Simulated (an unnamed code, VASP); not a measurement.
# ZrTeSe: VASP beside the unnamed code, part 2 of 2

Aim: how closely do two programs agree when they are given the same cell, functional and k mesh? The cell is taken from a series of runs on this material, whose earlier steps may have relaxed, scaled, displaced or heated it; both programs get it as it stands.

VASP 6.6.1 and the unnamed code.

So far: Starting point; VASP: zone-centre phonons, PBE, pair 1.

## Step 3: unnamed code: zone-centre phonons, PBE, pair 1

Level of this step: the unnamed code beside VASP: Kohn-Sham DFT, plane waves, PBE (unnamed code).

The unnamed code runs on its PAW soft_1 files.

The same cell, functional, mesh and smearing now go to the unnamed code, which takes its cutoff from its data sets.

Input file input.yaml:

```yaml
crystal:
  lattice:
    - [3.8889826561, 0.0, 0.0]
    - [-1.9444913281, 3.4016373528, 0.0]
    - [0.0, 0.0, 30.0]
  atoms:
    - { symbol: Zr, position: [0.0002241563, 0.0004483125, 0.3367587659] }
    - { symbol: Se, position: [0.332373174, 0.664746348, 0.3857505631] }
    - { symbol: Te, position: [0.6674026698, 0.3348053395, 0.2741573377] }
  periodic: [true, true, false]
kpoints:
  mp_grid: { grid: [12, 12, 1] }
hamiltonian:
  xc: pbe
  pseudopotentials: { kind: paw, paw: { folder: soft_1 } }
scf:
  occupations: { method: methfessel_paxton, width: 0.2 }
output:
  eigenvalues: true
phonons:
  method: dfpt
```

On the command line:

```sh
> dft run input.yaml --threads 4 --pin off --max-ram 16384MiB --backend cpu --events-out ev --progress --plain --runs-dir out
```

Numbers of over 12 decimals in the logs are rounded to 6 here.

What it wrote:

```text
zone centre: on kpoints.mp_grid the ground state, and the responses unless they are solved on pairs of k-points, stand on 43 of the mesh's 144 k-points, reduced under 2 symmetry operations, with k and −k counted as one. Each operation leaves every solved displacement unchanged or reverses it
Engine: dft, aarch64-unknown-linux-gnu
Pseudopotentials: kind: paw
Pseudopotential: Zr, paw, valence charge 12, recommended cutoff 420 eV (normal), soft_1/Zr.paw
Pseudopotential: Se, paw, valence charge 16, recommended cutoff 420 eV (normal), soft_1/Se.paw
Pseudopotential: Te, paw, valence charge 16, recommended cutoff 420 eV (normal), soft_1/Te.paw
Functional definition: PBE
  parameter kappa = 0.804
  parameter beta = 0.066725
  exchange = pbe_x(kappa = kappa, mu = beta*pi^2/3)
  correlation = pbe_c(beta = beta)
Crystal: 3 atoms, lattice volume = 396.867 Å³
Basis set: ecut = 420 eV, 7869 PW (Γ), exchange–correlation on 54×54×432 points (8 copies of the dense FFT grid, shifted against one another)
Bands: 27, of which v1, the nominal top of the filled ones, is band 22 counted from 1 (21 counted from 0)
Symmetry: 2 space group operations
k-points: 43 of 144 (time reversal used)
Non-local potential: Zr, projectors of the file, l = 0: 3, l = 1: 2, l = 2: 2, l = 3: 1
Non-local potential: Se, projectors of the file, l = 0: 2, l = 1: 2, l = 2: 3, l = 3: 1
Non-local potential: Te, projectors of the file, l = 0: 2, l = 1: 2, l = 2: 2, l = 3: 1
PAW form: soft (Blöchl's): semilocal exchange-correlation on the pseudo side does not see the compensation charge
PAW one-centre angular grid: Zr, 590 points (default); XC on 64 Gauss nodes
PAW one-centre angular grid: Se, 590 points (default); XC on 64 Gauss nodes
PAW one-centre angular grid: Te, 590 points (default); XC on 64 Gauss nodes
Initial density: superposition of atomic densities (neutral atoms: chi_scale 0, normalization atom)
Initial wavefunctions: pseudopotential atomic-orbital guess
Functional: x = pbe(κ = 0.804, μ = 0.219515), c = pbe(β = 0.066725)
SCF iter   1: F=—  HF=-16636.711338 eV  |F-HF|=—  |Δ(HF+E_count)|=         —  Δρ=1.47e-2  dr2=1.37e0  ethr=3.10e-3  ⟨swp⟩=12.8  Hψ=7840  notcnv=0
preconditioner: auto → LDOS  [insulator: Δε(μ)=0.130 eV  Ē_g=7.603 eV  σ=0.200 eV  W_gap=0.51  n_scr=36 (ndim 8)  ℏωp=7.5 eV  f_vac=0.752  D(μ)=0.31/eV (n_scr^D=2)  ε∞_Penn≈2.0  β→1.0]
SCF iter   2: F=—  HF=-16636.941275 eV  |F-HF|=—  |Δ(HF+E_count)|=   2.30e-1  S|Δr|=    0.00e0  Δρ=1.42e-2  dr2=2.35e0  ethr=3.10e-3  ⟨swp⟩=4.5  Hψ=3304  notcnv=0  defer=6
SCF iter   3: F=—  HF=-16636.381502 eV  |F-HF|=—  |Δ(HF+E_count)|=   5.60e-1  S|Δr|=    0.00e0  Δρ=2.40e-3  dr2=1.79e-1  ethr=3.10e-3  ⟨swp⟩=4.8  Hψ=3330  notcnv=0  defer=6
SCF iter   4: F=—  HF=-16636.370610 eV  |F-HF|=—  |Δ(HF+E_count)|=   1.09e-2  S|Δr|=    0.00e0  Δρ=1.50e-3  dr2=3.51e-2  ethr=4.07e-4  ⟨swp⟩=2.1  Hψ=1722  notcnv=0  defer=4
SCF iter   5: F=—  HF=-16636.366540 eV  |F-HF|=—  |Δ(HF+E_count)|=   4.07e-3  S|Δr|=    0.00e0  Δρ=4.07e-4  dr2=1.67e-3  ethr=7.99e-5  ⟨swp⟩=2.3  Hψ=1599  notcnv=0  defer=4
SCF iter   6: F=—  HF=-16636.366284 eV  |F-HF|=—  |Δ(HF+E_count)|=   2.56e-4  S|Δr|=    0.00e0  Δρ=1.34e-4  dr2=9.68e-5  ethr=3.79e-6  ⟨swp⟩=3.0  Hψ=1854  notcnv=0  defer=4
SCF iter   7: F=—  HF=-16636.366326 eV  |F-HF|=—  |Δ(HF+E_count)|=   4.16e-5  S|Δr|=    0.00e0  Δρ=3.77e-5  dr2=5.61e-6  ethr=2.20e-7  ⟨swp⟩=3.6  Hψ=2152  notcnv=0  defer=4
SCF iter   8: F=—  HF=-16636.366331 eV  |F-HF|=—  |Δ(HF+E_count)|=   5.45e-6  S|Δr|=    0.00e0  Δρ=9.34e-6  dr2=2.08e-7  ethr=1.27e-8  ⟨swp⟩=3.4  Hψ=2248  notcnv=0  defer=4
SCF iter   9: F=—  HF=-16636.366411 eV  |F-HF|=—  |Δ(HF+E_count)|=   7.96e-5  S|Δr|=    0.00e0  Δρ=2.49e-6  dr2=2.39e-8  ethr=4.73e-10  ⟨swp⟩=3.5  Hψ=2553  notcnv=0  defer=4
SCF iter  10: F=—  HF=-16636.366411 eV  |F-HF|=—  |Δ(HF+E_count)|=   1.25e-7  S|Δr|=    0.00e0  Δρ=6.74e-7  dr2=1.55e-9  ethr=5.44e-11  ⟨swp⟩=2.8  Hψ=2298  notcnv=0  defer=4
SCF iter  11: F=—  HF=-16636.366411 eV  |F-HF|=—  |Δ(HF+E_count)|=   1.63e-8  S|Δr|=    0.00e0  Δρ=1.59e-7  dr2=6.33e-11  ethr=3.52e-12  ⟨swp⟩=3.2  Hψ=2592  notcnv=0  defer=4
SCF iter  12: F=—  HF=-16636.366411 eV  |F-HF|=—  |Δ(HF+E_count)|=   2.07e-9  S|Δr|=    0.00e0  Δρ=4.36e-8  dr2=1.56e-11  ethr=1.00e-12  ⟨swp⟩=16.0  Hψ=8908  notcnv=0
SCF iter  13: F=-16636.366411 eV  HF=-16636.366411 eV  |F-HF|=8.00e-11  |Δ(HF+E_count)|=  2.84e-10  S|Δr|=    0.00e0  Δρ=1.36e-8  dr2=1.75e-12  ethr=1.00e-12  ⟨swp⟩=8.4  Hψ=5991  notcnv=0
SCF 1 converged in 13 iterations: F = -16636.366411 eV  dr2 = 1.75e-12
  greatest PAW one-centre occupation: 1.000 electrons in one spin orbital (limit 2), on the Se atom at site 1 (counted from 0), in its partial waves of l = 2
DFPT response loops at Γ: preconditioner auto → none (partly filled bands, converged f_vac=0.760); β = 0.50; Broyden in place of MSR1
SCF converged after 13 iterations
Stability not checked: this state was not tested for a lower state beside it, because cold or Methfessel-Paxton smearing, or corrected tetrahedra, fill the levels in a way that the test cannot read (fill_not_monotonic; see scf.lower_state_search)
Free energy (F): -16636.366411 eV
Harris-Foulkes:  -16636.366411 eV  (|F-HF|=8.00e-11)
Internal energy: -16636.367894 eV  (E = F + TS)
E sigma→0 (E₀):  -16636.366782 eV
Entropy (-TS):   0.001483 eV (0.494 meV/atom)
Fermi energy:    -4.901956 eV
--- Per-component energies (eV) ---
  E_band       = -1398.965956
  E_kinetic    = 597.274537
  E_local      = -81286.378435  (includes V_loc(G=0)·N_el)
  E_nonlocal   = -214.604394
  E_hartree    = 40279.660437
  E_xc         = -361.949970
  E_vxc        = -374.592357  (∫ρ·V_xc dr)
  E_paw        = -9765.908616  (= ΣΔE_a)
  E_vpaw       = -679.985770  (= ΣTr[D̂ρ^β])
  E_aug_tail   = -0.000314  (compensation charges beyond the density's cutoff)
  E_ewald      = 34115.538862
  E_smearing   = 0.001483  (= −TS)
  E_closure    = 0.000000  (closes the sum)
  Σ components = -16636.366411   (vs F -16636.366411, Δ=0.00e0)
--- Band table (eV; the first three rows and the last of 43) ---
  k-point 0: bands = [... 18 lower, -7.7293, -6.4881, -4.7823, -4.7202, -4.3302, -4.2684, -3.7524, -1.1889, ... 1 higher]
  k-point 1: bands = [... 18 lower, -7.7065, -6.3337, -5.4672, -5.0673, -4.2148, -3.9068, -3.5374, -1.5398, ... 1 higher]
  k-point 2: bands = [... 18 lower, -7.6557, -6.5838, -6.0505, -5.4813, -4.3328, -3.4715, -3.2585, -1.9656, ... 1 higher]
  k-point 42: bands = [... 18 lower, -8.0236, -7.5583, -7.2663, -6.6804, -3.8839, -3.3720, -2.7644, -1.8563, ... 1 higher]
--- Phonons (Γ-DFPT): 9 representative perturbations + reference, on 43 of 144 k-points (Σ response iterations 47) ---
  k mesh reduced under 2 symmetry operations, with k and −k counted as one. Each operation leaves every solved displacement unchanged or reverses it
  ASR residual: 5.739e-5 → 0.000e0 eV/Å²; symmetrization residual: 3.266e-5 eV/Å²
  ASR residual per site (eV/Å²): 5.74e-5 2.85e-5 3.50e-5
  Γ frequencies (cm⁻¹): 0.00 0.00 0.00 92.83 93.02 141.59 141.82 153.38 233.65
  non-analytic LO–TO correction: not included (Born effective charges unavailable; polar crystals: no LO–TO splitting at Γ)
```

Run time: 2.8 min. Hardware: 4 threads of Arm Neoverse V2, shared host; peak memory 1.9 GiB.

## Step 4: Differences

Known differences besides the potentials themselves: the unnamed code cuts the interaction across the vacuum, VASP repeats the sheet with a dipole correction (LDIPOL); the data sets hold 44 valence electrons in the unnamed code (on its PAW soft_1 files) and 24 in VASP; the cutoff is 420 eV in the unnamed code and 500 eV in VASP. Total energies have different zeros and are not compared.

The two programs side by side:

```tsv
quantity	unnamed code	VASP	difference
frequency 1 of the sorted lists (cm⁻¹)	0.0	-140.2	+140.2
```

That frequency is where the two lists differ most. Here are all the zone-centre modes by rising frequency (cm⁻¹; imaginary ones negative). Three are rigid translations and should lie at zero:

```tsv
program	modes
unnamed code	0.0, 0.0, 0.0, 92.8, 93.0, 141.6, 141.8, 153.4, 233.7
VASP	-140.2, -1.2, -0.6, 93.6, 93.8, 142.9, 143.1, 152.9, 334.0
```

Not compared: the zone-centre modes one by one (VASP has an acoustic mode far from zero). Where the cell holds vacuum, a pressure given here is an average over it and none of the material.

## Step 5: VASP: zone-centre phonons, PBE, pair 2

Second derivatives magnify differences that forces hide, and they need a tight electronic threshold.

Input file INCAR:

```
SYSTEM = ZrTeSe
PREC = Accurate
ENCUT = 500
EDIFF = 1E-08
NELM = 120
ISMEAR = 1
SIGMA = 0.2
LREAL = .FALSE.
ALGO = Normal
GGA = PE
NBANDS = 18
LASPH = .TRUE.
LORBIT = 11
LWAVE = .FALSE.
LCHARG = .FALSE.
ISIF = 2
LDIPOL = .TRUE.
IDIPOL = 3
DIPOL = 0.5 0.5 0.332
LVHAR = .TRUE.
IBRION = 8
GGA_COMPAT = .FALSE.
NELMDL = -8
KPAR = 2
```

Input file POSCAR:

```
ZrTeSe
1.0
    3.9278724827      0.0000000000      0.0000000000
   -1.9639362414      3.4016373528      0.0000000000
    0.0000000000      0.0000000000     30.0000000000
Zr Se Te
1 1 1
Direct
    0.0000000000      0.0000000000      0.3367802179
    0.3333333333      0.6666666667      0.3854257677
    0.6666666667      0.3333333333      0.2744606811
```

Input file KPOINTS:

```
Automatic mesh
0
Gamma
12 12 1
0 0 0
```

The projector-augmented-wave data sets are Zr_sv, Se and Te (PBE family, release 64).

On the command line:

```sh
> mpirun -np 2 vasp_std
```

What it wrote:

```text
[... set-up lines as in an earlier step ...]
 entering main loop
       N       E                     dE             d eps       ncg     rms          rms(c)
DAV:   1     0.181000318049E+03    0.18100E+03   -0.90697E+03   852   0.912E+02
DAV:   2     0.728966601166E+00   -0.18027E+03   -0.17722E+03   970   0.212E+02
DAV:   3    -0.189227067652E+02   -0.19652E+02   -0.19596E+02  1220   0.676E+01
DAV:   4    -0.199519476660E+02   -0.10292E+01   -0.10265E+01  1070   0.127E+01
[...]
DAV:  28    -0.185230849486E+02   -0.20279E-06   -0.54986E-10   662   0.104E-04    0.149E-05
DAV:  29    -0.185230849697E+02   -0.21121E-07    0.10515E-09   618   0.308E-05    0.182E-05
DAV:  30    -0.185230849771E+02   -0.73703E-08    0.11103E-09   506   0.147E-05
   1 F= -.18523085E+02 E0= -.18523672E+02  d E =0.175961E-02
 Linear response reoptimize wavefunctions to high precision
DAV:   1    -0.185230849851E+02   -0.80418E-08    0.10990E-09   614   0.172E-05
DAV:   2    -0.185230849851E+02   -0.12733E-10    0.11308E-09   500   0.382E-06
[...]
RMM:  14    -0.437969419825E-01   -0.11585E-07    0.14736E-07  7156   0.806E-05    0.189E-05
RMM:  15    -0.437969926202E-01   -0.50638E-07   -0.56656E-08  6333   0.545E-05    0.211E-06
RMM:  16    -0.437969971828E-01   -0.45626E-08    0.58910E-08  6928   0.318E-05    0.132E-06
 first order change of Fermi-energy   0.25198E-03
 force on displaced ion       3 direction 1 :  -2.430   0.000  -0.001
 Linear response progress:
  Degree of freedom:   6/  6
       N       E                     dE             d eps       ncg     rms          rms(c)
RMM:   1    -0.874082262438E-01   -0.87408E-01   -0.38406E-02  1772   0.113E+00
RMM:   2    -0.734352017895E-01    0.13973E-01   -0.74233E-03  1391   0.399E-01    0.240E-01
RMM:   3    -0.711375492753E-01    0.22977E-02   -0.73764E-03  1265   0.265E-01    0.107E-01
RMM:   4    -0.706367649444E-01    0.50078E-03   -0.55269E-04  1219   0.117E-01    0.746E-02
[...]
RMM:  24    -0.710412325476E-01   -0.53578E-07   -0.99449E-09  1564   0.771E-06    0.274E-06
RMM:  25    -0.710412675237E-01   -0.34976E-07   -0.80881E-09  1461   0.596E-06    0.753E-07
RMM:  26    -0.710412763008E-01   -0.87771E-08   -0.81760E-09  1318   0.510E-06    0.205E-07
 first order change of Fermi-energy  -0.59561E+00
 force on displaced ion       3 direction 3 :   0.000  -0.000  -1.863
 Linear response finished
```

OUTCAR, selected parts (step 5):

```text
  Total       -0.4674413     -0.4674413      0.0357124      0.0000000      0.0000000      0.0000000
  in kB       -1.8684051     -1.8684051      0.1427456      0.0000000      0.0000000      0.0000000
  external PRESSURE =      -1.1980215 kB  Pullay stress =       0.0000000 kB

 POSITION                                       TOTAL-FORCE (eV/Angst)
 -----------------------------------------------------------------------------------
      0.00000      0.00000     10.10341         0.000000     -0.000000     -0.001960
     -0.00000      2.26776     11.56277        -0.000000      0.000000      0.014924
      1.96394      1.13388      8.23382         0.000000      0.000000     -0.012964
 -----------------------------------------------------------------------------------
    total drift:                                0.000000     -0.000000     -0.000118

[... 2 further parts left out ...]
```

## Step 6: unnamed code: zone-centre phonons, PBE, pair 2

The same cell, functional, mesh and smearing now go to the unnamed code, which takes its cutoff from its data sets.

The cell is taken from a series of runs on this material, whose earlier steps may have relaxed, scaled, displaced or heated it; both programs get it as it stands.

input.yaml, the sections that differ from step 3:

```yaml
crystal:
  lattice:
    - [3.9278724827, 0.0, 0.0]
    - [-1.9639362414, 3.4016373528, 0.0]
    - [0.0, 0.0, 30.0]
  atoms:
    - { symbol: Zr, position: [0.0, 0.0, 0.3367802179] }
    - { symbol: Se, position: [0.3333333333, 0.6666666667, 0.3854257677] }
    - { symbol: Te, position: [0.6666666667, 0.3333333333, 0.2744606811] }
  periodic: [true, true, false]
# kpoints, hamiltonian, scf, output, phonons: as in step 3
```

On the command line:

```sh
> dft run input.yaml --threads 4 --pin off --max-ram 16384MiB --backend cpu --events-out ev --progress --plain --runs-dir out
```

What it wrote:

```text
[...]
Crystal: 3 atoms, lattice volume = 400.836 Å³
Basis set: ecut = 420 eV, 7937 PW (Γ), exchange–correlation on 54×54×432 points (8 copies of the dense FFT grid, shifted against one another)
Bands: 27, of which v1, the nominal top of the filled ones, is band 22 counted from 1 (21 counted from 0)
Symmetry: 6 space group operations
k-points: 43 of 144 (irreducible under 2 space group operations, time reversal used)
[...]
k-point 2: bands = [... 18 lower, -7.7307, -6.5758, -6.0285, -5.5631, -4.3301, -3.5375, -3.2751, -1.9828, ... 1 higher]
  k-point 42: bands = [... 18 lower, -8.0311, -7.5655, -7.2544, -6.6739, -3.9021, -3.3762, -2.8891, -1.8743, ... 1 higher]
[...]
ASR residual: 5.027e-5 → 0.000e0 eV/Å²; symmetrization residual: 5.176e-5 eV/Å²
  ASR residual per site (eV/Å²): 5.03e-5 3.37e-5 3.60e-5
  Γ frequencies (cm⁻¹): 0.00 0.00 0.00 92.06 92.06 140.13 140.13 152.67 230.97
[...]
[key lines of the parts left out:]
SCF converged after 13 iterations
Free energy (F): -16636.363536 eV
Fermi energy:    -4.898867 eV
```

Run time: 1.8 min. Hardware: 4 threads of Arm Neoverse V2, shared host; peak memory 1.9 GiB.

## Step 7: Side by side

What differs besides the data sets and the points named for the pairs above, as far as they apply: the data sets hold 44 valence electrons in the unnamed code (on its PAW soft_1 files) and 24 in VASP. Total energies have different zeros and are not compared.

The two programs side by side:

```tsv
quantity	unnamed code	VASP	difference
frequency 1 of the sorted lists (cm⁻¹)	0.0	-139.9	+139.9
```

That frequency is where the two lists differ most. Here are all the zone-centre modes by rising frequency (cm⁻¹; imaginary ones negative). Three are rigid translations and should lie at zero:

```tsv
program	modes
unnamed code	0.0, 0.0, 0.0, 92.1, 92.1, 140.1, 140.1, 152.7, 231.0
VASP	-139.9, -0.4, -0.4, 92.5, 92.5, 141.0, 141.0, 152.1, 331.5
```

Not compared: the zone-centre modes one by one (VASP has an acoustic mode far from zero). Where the cell holds vacuum, a pressure given here is an average over it and none of the material.

## Step 8: Summary of results

```yaml
difference_in_frequency_1_of_the_sorted_lists_zone_centre_phonons_pbe_pair_1: 140 cm⁻¹
difference_in_frequency_1_of_the_sorted_lists_zone_centre_phonons_pbe_pair_2: 140 cm⁻¹
```

The difference in frequency 1 of the sorted lists is 140 cm⁻¹ (zone-centre phonons, PBE, pair 1). The data sets hold unlike numbers of valence electrons (44 in the unnamed code and 24 in VASP), so part of the differences may come from the potentials. What causes the difference of the zone-centre phonons, PBE, pair 1 pair stays open here. What causes the difference of the zone-centre phonons, PBE, pair 2 pair stays open here. Such differences can come from data sets, numerical settings and the points named under the comparisons, not from the functional's error against experiment.

## Going back: the dipole correction in a response run

The input of VASP's phonon run in step 5 combines linear response (IBRION = 8) with the dipole correction (LDIPOL). VASP doesn't warn of that, but in this version the combination can spoil the modes that move atoms along the normal. The modes show it: a free slab can be moved in any direction at no cost, so three of them must be zero, yet only two lie within 10 cm⁻¹ of zero.

The rerun leaves the dipole correction out. Changes to INCAR:

```diff
-LDIPOL = .TRUE.
-IDIPOL = 3
-DIPOL = 0.5 0.5 0.332
-LVHAR = .TRUE.
-KPAR = 2
+KPAR = 8
```

KPAR shares the k points among the ranks. Before and after:

| run | LDIPOL |
| --- | --- |
| first run | on |
| rerun | off |
| finite displacements | on |

The modes in cm⁻¹, with imaginary ones negative and each column sorted, so that a row need not be the same vibration throughout:

| no. | first run | rerun | finite displacements | unnamed code, unchanged |
| --- | --- | --- | --- | --- |
| 1 | -139.9 | -0.1 | 0.0 | 0.0 |
| 2 | -0.4 | -0.1 | 0.0 | 0.0 |
| 3 | -0.4 | 0.0 | 0.0 | 0.0 |
| 4 | 92.5 | 92.2 | 92.1 | 92.1 |
| 5 | 92.5 | 92.2 | 92.1 | 92.1 |
| 6 | 141.0 | 140.7 | 140.6 | 140.1 |
| 7 | 141.0 | 140.7 | 140.6 | 140.1 |
| 8 | 152.1 | 152.9 | 152.9 | 152.7 |
| 9 | 331.5 | 231.0 | 231.2 | 231.0 |

Finite displacements (IBRION = 6) are an independent check, and do work with the dipole correction. Row by row, the rerun and that check differ by at most 0.3 cm⁻¹. The first run was on 2 MPI ranks of Intel Xeon Platinum 8488C (Sapphire Rapids), shared host. The new runs used another build of VASP 6.6.1, on 8 MPI ranks of AMD EPYC (Zen 4) in a virtual machine, shared host.

Other runs of this study shared this setting, and were rerun too (modes are numbered from the lowest):

| run | quantity | first | rerun |
| --- | --- | --- | --- |
| PBE phonon run, first cell vector 3.889 Å | mode 1 (cm⁻¹) | -140.2 | -0.1 |
|  | mode 9 (cm⁻¹) | 334.0 | 233.7 |

Row by row, the first run and the rerun differ most at no. 1 (-139.9 against -0.1 cm⁻¹) and no. 9 (331.5 against 231.0 cm⁻¹). Row by row, the rerun and the unnamed code differ by at most 0.6 cm⁻¹. These values supersede the first ones. Other numbers and conclusions above still rest on the first settings, and may be off too.

[Lines on the potential files, build, host, timing and source positions are cut from VASP's logs without a mark.]

[Logs are printed without paths, hosts, clocks, repeated set-up lines and the standing remarks that a program may print on its own settings, such as how far it seeks lower states.]

[Hosts, paths, dates, database ids (printed as entryN), source tags and the programs' standing remarks are cut or masked in the printed files.]

[VASP runs that did not converge can be left out without a line of their own.]
